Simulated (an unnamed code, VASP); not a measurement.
Si7N in VASP and in the unnamed code

File INCAR:

```
PREC     = Accurate       # precision mode
ENCUT    = 600            # plane-wave cutoff, eV
EDIFF    = 1E-7           # SCF threshold, eV
ISMEAR   = 0              # smearing method
SIGMA    = 0.2            # smearing width, eV
LREAL    = F              # projectors in reciprocal space
LASPH    = T              # aspherical terms in the spheres
NELM     = 60             # most SCF steps
ALGO     = Normal         # electronic algorithm
ISIF     = 3              # what is computed and relaxed
LWAVE    = F              # write WAVECAR
LCHARG   = F              # write CHGCAR
GGA      = PE             # functional
IBRION   = 2              # ionic algorithm
NSW      = 36             # ionic steps
EDIFFG   = -0.08          # ionic threshold
```

File KPOINTS:

```
Automatic mesh
0
Gamma
  4 4 4
```

File POSCAR:

```
Si7N
1.0
    0.0000000000      3.7887907200      3.7887907200
    3.7887907200      0.0000000000      3.7887907200
    3.7887907200      3.7887907200      0.0000000000
Si N
7 1
Direct
    0.5000000000      0.0000000000      0.0000000000
    0.0000000000      0.5000000000      0.5000000000
    0.0000000000      0.5000000000      0.0000000000
    0.5000000000      0.0000000000      0.5000000000
    0.0000000000      0.0000000000      0.5000000000
    0.5000000000      0.5000000000      0.0000000000
    0.5000000000      0.5000000000      0.5000000000
    0.0000000000      0.0000000000      0.0000000000
```

Input for the unnamed code:

```yaml
crystal:
  lattice:
    - [0.0, 3.78879072, 3.78879072]
    - [3.78879072, 0.0, 3.78879072]
    - [3.78879072, 3.78879072, 0.0]
  atoms:
    - { symbol: Si, position: [0.5, 0.0, 0.0] }
    - { symbol: Si, position: [0.0, 0.5, 0.5] }
    - { symbol: Si, position: [0.0, 0.5, 0.0] }
    - { symbol: Si, position: [0.5, 0.0, 0.5] }
    - { symbol: Si, position: [0.0, 0.0, 0.5] }
    - { symbol: Si, position: [0.5, 0.5, 0.0] }
    - { symbol: Si, position: [0.5, 0.5, 0.5] }
    - { symbol: "N", position: [0.0, 0.0, 0.0] }
basis:
  ecutwfc: 420
kpoints:
  mp_grid: { grid: [4, 4, 4] }
hamiltonian:
  xc: pbe
scf:
  occupations: { method: gaussian, width: 0.2 }
  lower_state_search: "off"
output:
  forces: true
  stress: true
  eigenvalues: true
relax:
  adjacent_minimum: "off"
  f_tol: 0.08
  max_steps: 16
  cell: { stress_tol: 0.8 }
```

Change from the starting cell: species swapped into the Zn7Tc type (Fm-3m, No. 225).

Alike in both runs: task relaxation of cell and atoms; functional PBE; k mesh 4 × 4 × 4; occupations gaussian, width 0.2 eV; no spin polarisation.

|  | VASP | unnamed code |
| --- | --- | --- |
| version | VASP 6.6.1 | unnamed code |
| potentials or method | VASP PAW PBE potentials, release 64 (Si, N), cutoff 600 eV | scalar-relativistic, plane waves, PAW |
| valence electrons in the cell | 33 | 33 |

|  | VASP | unnamed code | unnamed code less VASP |
| --- | --- | --- | --- |
| gap on the k mesh at the Fermi level, each at its own relaxed structure (eV) | none | none | - |
| relaxed volume (Å³/atom) | 13.60 | 13.60 | 0.000 |
| relaxed cell length with the largest relative difference (Å) | 5.358 | 5.358 | 0.0000 |

A gap of «none» marks a metal or a gap that the smearing closes.

Noted on VASP's run: the relaxation stopped at its first step, so nothing moved; too few bands were computed for a metal, which may touch its energy and stress.

Run times:

|  | VASP | unnamed code |
| --- | --- | --- |
| wall time | not given | 1.1 s |
| run on | 1 core | 1 thread |
| processor | Intel Xeon Platinum 8259CL (Skylake/Cascade Lake) | AMD EPYC 9R45 (Zen 5) |
| launch command | `mpirun -np 1 vasp_std > vasp.out` | `dft run input.yaml --threads 1 --pin off --max-ram 2560MiB --backend cpu --events-out ev --progress --plain --runs-dir out` |

Each time is that of a single run on a host shared with other jobs, which can slow it. The unnamed code's time covers its whole relaxation, of 2 steps. The unnamed code was a development build.

A closer look at the VASP input:

There is a warning in the output of the VASP run above:

```
Your highest band is occupied at some k-points! Unless you are
performing a calculation for an insulator or semiconductor, without
unoccupied bands, you have included TOO FEW BANDS!! Please increase
the parameter NBANDS in file INCAR to ensure that the highest band
is unoccupied at all k-points. It is always recommended to include
a few unoccupied bands to accelerate the convergence of
molecular-dynamics runs (even for insulators or semiconductors),
since the presence of unoccupied bands improves wavefunction
prediction and helps to suppress 'band-crossings'.
```

With 21 bands the highest one wasn't always empty. A run without an empty band can't tell whether further states should be occupied, and if they should, its results are off.

The run was repeated with this line in the INCAR, and nothing else changed:

```
NBANDS = 30
```

The warning no longer appears.

|  | first run | second run |
| --- | --- | --- |
| relaxed volume per atom (Å³) | 13.60 | 13.60 |
| relaxed length of the first cell vector (Å) | 5.358 | 5.358 |

Neither relaxation moved away from the input cell, so their agreement says little.

Both runs used VASP 6.6.1, the later one in a build with local bug fixes.
